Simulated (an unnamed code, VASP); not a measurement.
# Cross-check of SnGe between VASP and the unnamed code

One calculation is typed for both programs; each brings its own data sets. How far apart do they land? The cell is taken from a series of runs on this material, whose earlier steps may have relaxed, scaled, displaced or heated it; both programs get it as it stands.

Program: the unnamed code. Level of theory: plane waves, with VASP 6.6.1 beside it; PBEsol. Results are calculated unless marked as measured.

## 1. The starting structure

The cell holds 2 atoms: 1 Ge and 1 Sn. Its edges and angles: a = 4.300 Å, b = 4.397 Å, c = 25.300 Å, α = 90.0°, β = 90.0°, γ = 119.3°. Vacuum lies along c.

## 2. VASP: zone-centre phonons, PBEsol, pair 1

Second derivatives magnify differences that forces hide, and they need a tight electronic threshold.

Lines of VASP's logs that name or quote its potential files are left out.

The input, INCAR:

```
SYSTEM = SnGe
PREC = Accurate
ENCUT = 500
EDIFF = 1E-08
NELM = 120
ISMEAR = 0
SIGMA = 0.01
LREAL = .FALSE.
ALGO = Normal
GGA = PS
NBANDS = 20
LORBIT = 11
LWAVE = .FALSE.
LCHARG = .FALSE.
ISIF = 2
LDIPOL = .TRUE.
IDIPOL = 3
DIPOL = 0.5 0.5 0.395
LVHAR = .TRUE.
IBRION = 8
LASPH = .TRUE.
GGA_COMPAT = .FALSE.
EFERMI = MIDGAP
NELMDL = -8
KPAR = 2
```

The input, POSCAR:

```
SnGe
1.0
    4.2995433708      0.0000000000      0.0000000000
   -2.1497716854      3.8352191972      0.0000000000
    0.0000000000      0.0000000000     25.3000000000
Ge Sn
1 1
Direct
    0.3347541834      0.6695083668      0.4095468083
    0.6652458166      0.3304916332      0.3809670257
```

The input, KPOINTS:

```
Automatic mesh
0
Gamma
9 9 1
0 0 0
```

The projector-augmented-wave data sets are Ge_d and Sn_d (PBE family, release 64).

Started as:

```
mpirun -np 2 vasp_std
```

Numbers of over 12 decimals in the logs are rounded to 6 here.

The program printed:

```text
[banner, memory and clock lines left out]
running    2 mpi-ranks, on    1 nodes
 distrk:  each k-point on    1 cores,    2 groups
 distr:  one band on    1 cores,    1 groups

 POSCAR found type information on POSCAR GeSn
 POSCAR found :  2 types and       2 ions
|                                                                             |
|               ----> ADVICE to this user running VASP <----                  |
|                                                                             |
|     You enforced a specific xc type in the INCAR file but a different       |
|     [... a line on the potential file left out ...]
|     I HOPE YOU KNOW WHAT YOU ARE DOING!                                     |
|                                                                             |

 LDA part: xc-table for (Slater+PW92), standard interpolation
 POSCAR, INCAR and KPOINTS ok, starting setup
 FFT: planning ... GRIDC
 FFT: planning ... GRID_SOFT
 FFT: planning ... GRID
 WAVECAR not read
 entering main loop
       N       E                     dE             d eps       ncg     rms          rms(c)
DAV:   1     0.161564058860E+03    0.16156E+03   -0.13010E+04  1208   0.117E+03
DAV:   2     0.781349809869E+01   -0.15375E+03   -0.15140E+03  1200   0.260E+02
DAV:   3    -0.772112129518E+01   -0.15535E+02   -0.15502E+02  1408   0.106E+02
DAV:   4    -0.819758642374E+01   -0.47647E+00   -0.47606E+00  1200   0.229E+01
DAV:   5    -0.821893897010E+01   -0.21353E-01   -0.21351E-01  1364   0.416E+00
DAV:   6    -0.821976362299E+01   -0.82465E-03   -0.82465E-03  1468   0.634E-01
DAV:   7    -0.821979284559E+01   -0.29223E-04   -0.29223E-04  1440   0.108E-01
DAV:   8    -0.821979367028E+01   -0.82469E-06   -0.82455E-06  1476   0.192E-02    0.294E+00
DAV:   9    -0.806003566282E+01    0.15976E+00   -0.26855E-01  1200   0.387E+00    0.165E+00
DAV:  10    -0.800146168028E+01    0.58574E-01   -0.13353E-01  1248   0.323E+00    0.318E-01
DAV:  11    -0.799931785698E+01    0.21438E-02   -0.22216E-02  1180   0.155E+00    0.149E-01
DAV:  12    -0.799828321496E+01    0.10346E-02   -0.25783E-03  1236   0.398E-01    0.618E-02
DAV:  13    -0.799787707147E+01    0.40614E-03   -0.43263E-04  1348   0.130E-01    0.356E-02
DAV:  14    -0.799782298931E+01    0.54082E-04   -0.40263E-04  1168   0.884E-02    0.209E-02
[...]
DAV:  21    -0.799855512756E+01   -0.29473E-04   -0.98511E-07   940   0.228E-03    0.403E-04
DAV:  22    -0.799856929477E+01   -0.14167E-04   -0.59826E-07   980   0.198E-03    0.148E-04
DAV:  23    -0.799857172791E+01   -0.24331E-05   -0.47646E-08  1068   0.104E-03    0.105E-04
DAV:  24    -0.799857272815E+01   -0.10002E-05   -0.17401E-08   992   0.560E-04    0.276E-05
DAV:  25    -0.799857299965E+01   -0.27150E-06   -0.35458E-09  1064   0.238E-04    0.180E-05
DAV:  26    -0.799857306569E+01   -0.66046E-07   -0.91623E-12   964   0.126E-04    0.766E-06
DAV:  27    -0.799857308114E+01   -0.15450E-07    0.63505E-10   980   0.868E-05    0.273E-06
DAV:  28    -0.799857308646E+01   -0.53205E-08    0.74770E-10   812   0.589E-05
   1 F= -.79985731E+01 E0= -.79985731E+01  d E =-.203271E-31
 Linear response reoptimize wavefunctions to high precision
DAV:   1    -0.799857308710E+01   -0.63483E-09    0.81023E-10   940   0.385E-05
DAV:   2    -0.799857308708E+01    0.14552E-10    0.81991E-10   716   0.250E-05
 Linear response DOF=           6
 Linear response progress:
  Degree of freedom:   1/  6
       N       E                     dE             d eps       ncg     rms          rms(c)
RMM:   1    -0.188291449079E+00   -0.18829E+00    0.72829E+00  2255   0.421E+01
RMM:   2    -0.195932956809E+00   -0.76415E-02   -0.15702E-02  2998   0.972E-01    0.672E-02
RMM:   3    -0.196083613741E+00   -0.15066E-03   -0.20720E-03  3255   0.357E-01    0.387E-02
RMM:   4    -0.196092122320E+00   -0.85086E-05   -0.29210E-04  3360   0.144E-01    0.778E-03
RMM:   5    -0.196118185771E+00   -0.26063E-04   -0.45819E-05  3403   0.574E-02    0.373E-03
RMM:   6    -0.196147295278E+00   -0.29110E-04   -0.76863E-06  3385   0.219E-02    0.745E-04
RMM:   7    -0.196148052003E+00   -0.75673E-06   -0.19075E-06  3358   0.993E-03    0.518E-04
RMM:   8    -0.196150530460E+00   -0.24785E-05   -0.52808E-07  3436   0.445E-03    0.131E-04
RMM:   9    -0.196149813211E+00    0.71725E-06   -0.16032E-07  3356   0.223E-03    0.137E-04
[...]
RMM:  17    -0.196496791961E+00   -0.97561E-07   -0.18087E-09  2081   0.384E-05    0.892E-06
RMM:  18    -0.196496774470E+00    0.17491E-07    0.60006E-09  2121   0.225E-05    0.603E-06
RMM:  19    -0.196496748674E+00    0.25797E-07   -0.27526E-09  2063   0.174E-05    0.209E-06
RMM:  20    -0.196496734599E+00    0.14074E-07   -0.56405E-09  2051   0.146E-05    0.699E-07
RMM:  21    -0.196496740259E+00   -0.56596E-08   -0.70072E-09  1877   0.118E-05    0.143E-07
 first order change of Fermi-energy   0.16788E+00
 force on displaced ion       1 direction 2 :  -0.000  -8.228  -0.138
 Linear response progress:
  Degree of freedom:   3/  6
       N       E                     dE             d eps       ncg     rms          rms(c)
RMM:   1    -0.196976698758E+00   -0.19698E+00    0.84972E+00  1380   0.460E+01
RMM:   2    -0.204814036211E+00   -0.78373E-02   -0.15152E-02  1958   0.961E-01    0.225E-01
RMM:   3    -0.197680613084E+00    0.71334E-02   -0.10694E-02  1829   0.678E-01    0.520E-02
[...]
Linear response progress:
  Degree of freedom:   4/  6
       N       E                     dE             d eps       ncg     rms          rms(c)
RMM:   1    -0.213854114170E+00   -0.21385E+00    0.41881E-01  1927   0.873E+00
RMM:   2    -0.219414556596E+00   -0.55604E-02   -0.23713E-02  2880   0.134E+00    0.964E-02
RMM:   3    -0.219682341251E+00   -0.26778E-03   -0.43353E-03  3255   0.626E-01    0.347E-02
RMM:   4    -0.219695950252E+00   -0.13609E-04   -0.96830E-04  3507   0.313E-01    0.207E-02
RMM:   5    -0.219704372653E+00   -0.84224E-05   -0.27841E-04  3297   0.148E-01    0.859E-03
RMM:   6    -0.219721685692E+00   -0.17313E-04   -0.73012E-05  3566   0.815E-02    0.472E-03
RMM:   7    -0.219736383383E+00   -0.14698E-04   -0.20956E-05  3426   0.405E-02    0.230E-03
RMM:   8    -0.219742011368E+00   -0.56280E-05   -0.58936E-06  3600   0.206E-02    0.149E-03
RMM:   9    -0.219743320978E+00   -0.13096E-05   -0.17491E-06  3535   0.108E-02    0.158E-03
RMM:  10    -0.219741976781E+00    0.13442E-05   -0.47226E-07  3541   0.578E-03    0.220E-03
RMM:  11    -0.219746226428E+00   -0.42496E-05   -0.20703E-07  3295   0.313E-03    0.618E-04
RMM:  12    -0.219747034306E+00   -0.80788E-06   -0.16753E-07  3434   0.166E-03    0.514E-04
RMM:  13    -0.219748712762E+00   -0.16785E-05   -0.99410E-08  3301   0.900E-04    0.239E-04
RMM:  14    -0.219749314898E+00   -0.60214E-06   -0.69822E-08  3506   0.473E-04    0.136E-04
RMM:  15    -0.219749764629E+00   -0.44973E-06   -0.37067E-08  3460   0.261E-04    0.688E-05
RMM:  16    -0.219750229633E+00   -0.46500E-06   -0.12898E-08  3291   0.146E-04    0.158E-05
RMM:  17    -0.219750177406E+00    0.52227E-07   -0.24175E-08  3364   0.719E-05    0.638E-06
RMM:  18    -0.219750214236E+00   -0.36830E-07   -0.75825E-09  3462   0.416E-05    0.477E-06
RMM:  19    -0.219750205955E+00    0.82815E-08   -0.52102E-09  3092   0.235E-05    0.279E-06
 first order change of Fermi-energy   0.17841E-02
 force on displaced ion       2 direction 1 :  -8.462  -0.055  -0.001
 Linear response progress:
  Degree of freedom:   5/  6
       N       E                     dE             d eps       ncg     rms          rms(c)
RMM:   1    -0.214240246322E+00   -0.21424E+00    0.38750E-01  1152   0.861E+00
RMM:   2    -0.219872906052E+00   -0.56327E-02   -0.23972E-02  1805   0.132E+00    0.980E-02
RMM:   3    -0.220120601102E+00   -0.24770E-03   -0.44207E-03  2041   0.620E-01    0.351E-02
RMM:   4    -0.220140520242E+00   -0.19919E-04   -0.98623E-04  2101   0.313E-01    0.215E-02
RMM:   5    -0.220150765676E+00   -0.10245E-04   -0.27735E-04  2007   0.151E-01    0.851E-03
RMM:   6    -0.220167745850E+00   -0.16980E-04   -0.74832E-05  2163   0.825E-02    0.453E-03
RMM:   7    -0.220180580429E+00   -0.12835E-04   -0.22092E-05  2138   0.415E-02    0.273E-03
RMM:   8    -0.220189168352E+00   -0.85879E-05   -0.62742E-06  2067   0.216E-02    0.121E-03
RMM:   9    -0.220190523359E+00   -0.13550E-05   -0.20748E-06  2149   0.113E-02    0.118E-03
RMM:  10    -0.220193075719E+00   -0.25524E-05   -0.64751E-07  2077   0.609E-03    0.664E-04
RMM:  11    -0.220195604893E+00   -0.25292E-05   -0.34121E-07  2225   0.319E-03    0.210E-04
RMM:  12    -0.220196433676E+00   -0.82878E-06   -0.10339E-07  2133   0.169E-03    0.104E-04
RMM:  13    -0.220197386154E+00   -0.95248E-06   -0.74772E-08  2117   0.927E-04    0.533E-05
RMM:  14    -0.220197166318E+00    0.21984E-06   -0.40808E-08  2053   0.504E-04    0.309E-05
RMM:  15    -0.220197581458E+00   -0.41514E-06   -0.52724E-08  2056   0.274E-04    0.437E-05
RMM:  16    -0.220197417627E+00    0.16383E-06   -0.11519E-08  2138   0.151E-04    0.109E-05
RMM:  17    -0.220197458694E+00   -0.41067E-07   -0.16525E-08  2073   0.873E-05    0.121E-05
RMM:  18    -0.220197576089E+00   -0.11740E-06   -0.86949E-09  2055   0.529E-05    0.780E-06
RMM:  19    -0.220197562047E+00    0.14042E-07   -0.13628E-08  1980   0.338E-05    0.271E-06
RMM:  20    -0.220197582252E+00   -0.20205E-07   -0.85559E-09  2006   0.243E-05    0.371E-06
RMM:  21    -0.220197578393E+00    0.38589E-08   -0.77759E-09  1787   0.186E-05    0.299E-06
 first order change of Fermi-energy  -0.16806E+00
 force on displaced ion       2 direction 2 :  -0.000  -8.269  -0.108
 Linear response progress:
  Degree of freedom:   6/  6
       N       E                     dE             d eps       ncg     rms          rms(c)
RMM:   1    -0.225050417087E+00   -0.22505E+00    0.92323E-01  1153   0.110E+01
RMM:   2    -0.231371092620E+00   -0.63207E-02   -0.34015E-02  1891   0.169E+00    0.222E-01
RMM:   3    -0.224257067046E+00    0.71140E-02   -0.11531E-02  1792   0.833E-01    0.541E-02
RMM:   4    -0.224014738262E+00    0.24233E-03   -0.21040E-03  1872   0.459E-01    0.415E-02
RMM:   5    -0.224196893671E+00   -0.18216E-03   -0.59275E-04  2012   0.204E-01    0.213E-02
RMM:   6    -0.224466700349E+00   -0.26981E-03   -0.99938E-05  1970   0.876E-02    0.105E-02
RMM:   7    -0.224639851216E+00   -0.17315E-03   -0.27276E-05  2152   0.423E-02    0.725E-03
RMM:   8    -0.224820285283E+00   -0.18043E-03   -0.23019E-05  1837   0.263E-02    0.344E-03
RMM:   9    -0.224849688580E+00   -0.29403E-04   -0.11448E-05  1964   0.124E-02    0.148E-03
RMM:  10    -0.224865493933E+00   -0.15805E-04   -0.44893E-06  1841   0.717E-03    0.967E-04
RMM:  11    -0.224858602611E+00    0.68913E-05   -0.55004E-06  1809   0.506E-03    0.483E-04
RMM:  12    -0.224851273325E+00    0.73293E-05   -0.93211E-07  1970   0.244E-03    0.291E-04
RMM:  13    -0.224844921142E+00    0.63522E-05   -0.56509E-07  1871   0.203E-03    0.142E-04
RMM:  14    -0.224844203381E+00    0.71776E-06   -0.53886E-08  2128   0.738E-04    0.983E-05
[...]
RMM:  18    -0.224842738454E+00   -0.22905E-06    0.27739E-10  2045   0.116E-04    0.245E-05
RMM:  19    -0.224843035551E+00   -0.29710E-06   -0.68606E-10  1843   0.641E-05    0.728E-06
RMM:  20    -0.224843664790E+00   -0.62924E-06    0.94919E-10  2038   0.731E-05    0.533E-06
RMM:  21    -0.224843840043E+00   -0.17525E-06   -0.14312E-09  2025   0.304E-05    0.573E-06
RMM:  22    -0.224844024423E+00   -0.18438E-06   -0.15397E-09  2018   0.317E-05    0.991E-07
RMM:  23    -0.224844048864E+00   -0.24441E-07    0.10451E-09  1897   0.203E-05    0.113E-06
RMM:  24    -0.224844060851E+00   -0.11986E-07    0.30818E-10  1984   0.159E-05    0.506E-07
RMM:  25    -0.224844063469E+00   -0.26185E-08    0.41917E-10  1966   0.121E-05    0.151E-07
 first order change of Fermi-energy  -0.11988E+01
 force on displaced ion       2 direction 3 :   0.000  -0.077  -5.807
 Linear response finished
```

Parts of OUTCAR (step 2):

```text
ion  position               nearest neighbor table
   1  0.335  0.670  0.410-   2 2.61   2 2.61   2 2.64
   2  0.665  0.330  0.381-   1 2.61   1 2.61   1 2.64

  LATTYP: Found a base centered orthorhombic cell.
 ALAT       =     4.2995433708
 B/A-ratio  =     1.7840123317
 C/A-ratio  =     5.8843458056

 Subroutine GETGRP returns: Found  2 space group operations
 (whereof  2 operations were pure point group operations)

The static configuration has the point symmetry C_1h.

 Found     25 irreducible k-points:

   k-points           NKPTS =     25   k-points in BZ     NKDIM =     25   number of bands    NBANDS=     20

   dimension x,y,z NGX =    32 NGY =   32 NGZ =  192
   dimension x,y,z NGXF=    64 NGYF=   64 NGZF=  384

   ENCUT  =  500.0 eV  36.75 Ry    6.06 a.u.   7.84  8.02 46.13*2*pi/ulx,y,z

   NELECT =      28.0000    total number of electrons

 k-points in reciprocal lattice and weights: Automatic mesh
   0.00000000  0.00000000  0.00000000       0.012
   0.11111111 -0.00000000  0.00000000       0.049
   0.22222222 -0.00000000  0.00000000       0.049
   0.33333333 -0.00000000  0.00000000       0.049
   0.44444444 -0.00000000  0.00000000       0.049
   0.00000000  0.11111111  0.00000000       0.025
   0.11111111  0.11111111  0.00000000       0.049
   0.22222222  0.11111111  0.00000000       0.049
   0.33333333  0.11111111  0.00000000       0.049
[...]
0.00000000  0.44444444  0.00000000       0.025
   0.11111111  0.44444444  0.00000000       0.025

 dipolmoment           0.000000      0.000000      0.022522 electrons x Angstroem

 average (electrostatic) potential at core
       1 -81.8279       2-109.7789

  Total       -0.4514355     -1.1955348     -0.0257513      0.0000000     -0.0015649      0.0000000
  in kB       -1.7336973     -4.5913432     -0.0988956      0.0000000     -0.0060097      0.0000000
  external PRESSURE =      -2.1413121 kB  Pullay stress =       0.0000000 kB

  energy-cutoff  :      500.00
  volume of cell :      417.19
      direct lattice vectors                 reciprocal lattice vectors
     4.299543371  0.000000000  0.000000000     0.232582838  0.130370645  0.000000000
    -2.149771685  3.835219197  0.000000000     0.000000000  0.260741290  0.000000000
     0.000000000  0.000000000 25.300000000     0.000000000  0.000000000  0.039525692

 POSITION                                       TOTAL-FORCE (eV/Angst)
 -----------------------------------------------------------------------------------
      0.00000      2.56771     10.36153        -0.000000     -0.001193      0.000559
      2.14977      1.26751      9.63847         0.000000      0.001193     -0.000559
 -----------------------------------------------------------------------------------
    total drift:                                0.000002     -0.000330     -0.001202

 Eigenvectors and eigenvalues of the dynamical matrix
 ----------------------------------------------------

   1 f  =    6.780064 THz    42.600397 2PiTHz  226.158583 cm-1    28.040078 meV
             X         Y         Z           dx          dy          dz
      0.000000  2.567711 10.361534     0.788050    0.000000    0.000000
      2.149772  1.267508  9.638466    -0.615611   -0.000000   -0.000000

   2 f  =    6.688667 THz    42.026134 2PiTHz  223.109917 cm-1    27.662092 meV
             X         Y         Z           dx          dy          dz
      0.000000  2.567711 10.361534    -0.000000    0.786759    0.017977
      2.149772  1.267508  9.638466     0.000000   -0.616816   -0.015008

   3 f  =    4.101620 THz    25.771236 2PiTHz  136.815305 cm-1    16.962928 meV
             X         Y         Z           dx          dy          dz
      0.000000  2.567711 10.361534    -0.000000    0.015953   -0.498574
      2.149772  1.267508  9.638466    -0.000000   -0.015267    0.866566

   4 f/i=    0.003803 THz     0.023896 2PiTHz    0.126862 cm-1     0.015729 meV
             X         Y         Z           dx          dy          dz
      0.000000  2.567711 10.361534     0.615611    0.000000    0.000000
      2.149772  1.267508  9.638466     0.788050    0.000000    0.000000

   5 f/i=    0.007947 THz     0.049935 2PiTHz    0.265098 cm-1     0.032868 meV
             X         Y         Z           dx          dy          dz
      0.000000  2.567711 10.361534     0.000000   -0.616978   -0.003614
      2.149772  1.267508  9.638466     0.000000   -0.786959   -0.004585

   6 f/i=    1.661546 THz    10.439802 2PiTHz   55.423212 cm-1     6.871599 meV
             X         Y         Z           dx          dy          dz
      0.000000  2.567711 10.361534     0.000000    0.009715   -0.866653
      2.149772  1.267508  9.638466     0.000000   -0.000730   -0.498816

 ELASTIC MODULI CONTR FROM IONIC RELAXATION (kBar)
 Direction    XX          YY          ZZ          XY          YZ          ZX
 --------------------------------------------------------------------------------
 XX         -40.5502     -7.9895    -23.7663      0.0000    -12.9939      0.0000
 YY          -7.9895    -33.4961    -22.4913     -0.0000     10.3806     -0.0000
 ZZ         -23.7663    -22.4913    -23.8644     -0.0000     -0.3962     -0.0000
 XY           0.0000     -0.0000     -0.0000    -14.6591      0.0000    -16.1811
 YZ         -12.9939     10.3806     -0.3962      0.0000     -9.4098      0.0000
 ZX           0.0000     -0.0000     -0.0000    -16.1811      0.0000    -17.8612
 --------------------------------------------------------------------------------

 vacuum level on the upper side and lower side of the slab         1.410         1.163
```

The gap is read on the k-mesh alone, so it is an upper bound where the band edges lie off the mesh. Energies printed during the response cycles are not total energies of the cell. The PAW data sets were made with PBE, which is usual practice but a small mismatch for other functionals.

## Rerun: the dipole correction in a response run

The input of VASP's phonon run in step 2 combines linear response (IBRION = 8) with the dipole correction (LDIPOL). VASP doesn't warn of that, but in this version the combination can spoil the modes that move atoms along the normal. The modes show it: a free slab can be moved in any direction at no cost, so three of them must be zero, yet only two lie within 10 cm⁻¹ of zero.

The rerun leaves the dipole correction out. Changes to INCAR:

```diff
-LDIPOL = .TRUE.
-IDIPOL = 3
-DIPOL = 0.5 0.5 0.395
-LVHAR = .TRUE.
-KPAR = 2
+KPAR = 8
```

KPAR shares the k points among the ranks. The runs side by side:

| run | LDIPOL |
| --- | --- |
| first run | on |
| rerun | off |
| finite displacements | on |

The modes in cm⁻¹, with imaginary ones negative and each column sorted, so that a row need not be the same vibration throughout:

| no. | first run | rerun | finite displacements |
| --- | --- | --- | --- |
| 1 | -55.4 | -0.5 | -0.2 |
| 2 | -0.3 | -0.1 | -0.2 |
| 3 | -0.1 | 0.0 | -0.2 |
| 4 | 136.8 | 139.3 | 139.6 |
| 5 | 223.1 | 223.1 | 223.2 |
| 6 | 226.2 | 226.2 | 226.1 |

Finite displacements (IBRION = 6) are an independent check, and do work with the dipole correction. Row by row, the rerun and that check differ by at most 0.4 cm⁻¹. Differences are taken before rounding. The first run was on 2 MPI ranks of Intel Xeon 6975P-C (Granite Rapids), shared host. The new runs used another build of VASP 6.6.1, on 8 MPI ranks of AMD EPYC (Zen 3) in a virtual machine, shared host.

Row by row, the first run and the rerun differ most at no. 1 (-55.4 against -0.5 cm⁻¹). The new values replace the first ones. The other numbers above are still those of the first settings.

(Continued in part 2 of 3.)

[Lines on the potential files, build, host, timing and source positions are cut from VASP's logs without a mark.]

[Logs are printed without paths, hosts, clocks, repeated set-up lines and the standing remarks that a program may print on its own settings, such as how far it seeks lower states.]

[Hosts, paths, dates, database ids (printed as entryN), source tags and the programs' standing remarks are cut or masked in the printed files.]

[VASP runs that did not converge can be left out without a line of their own.]
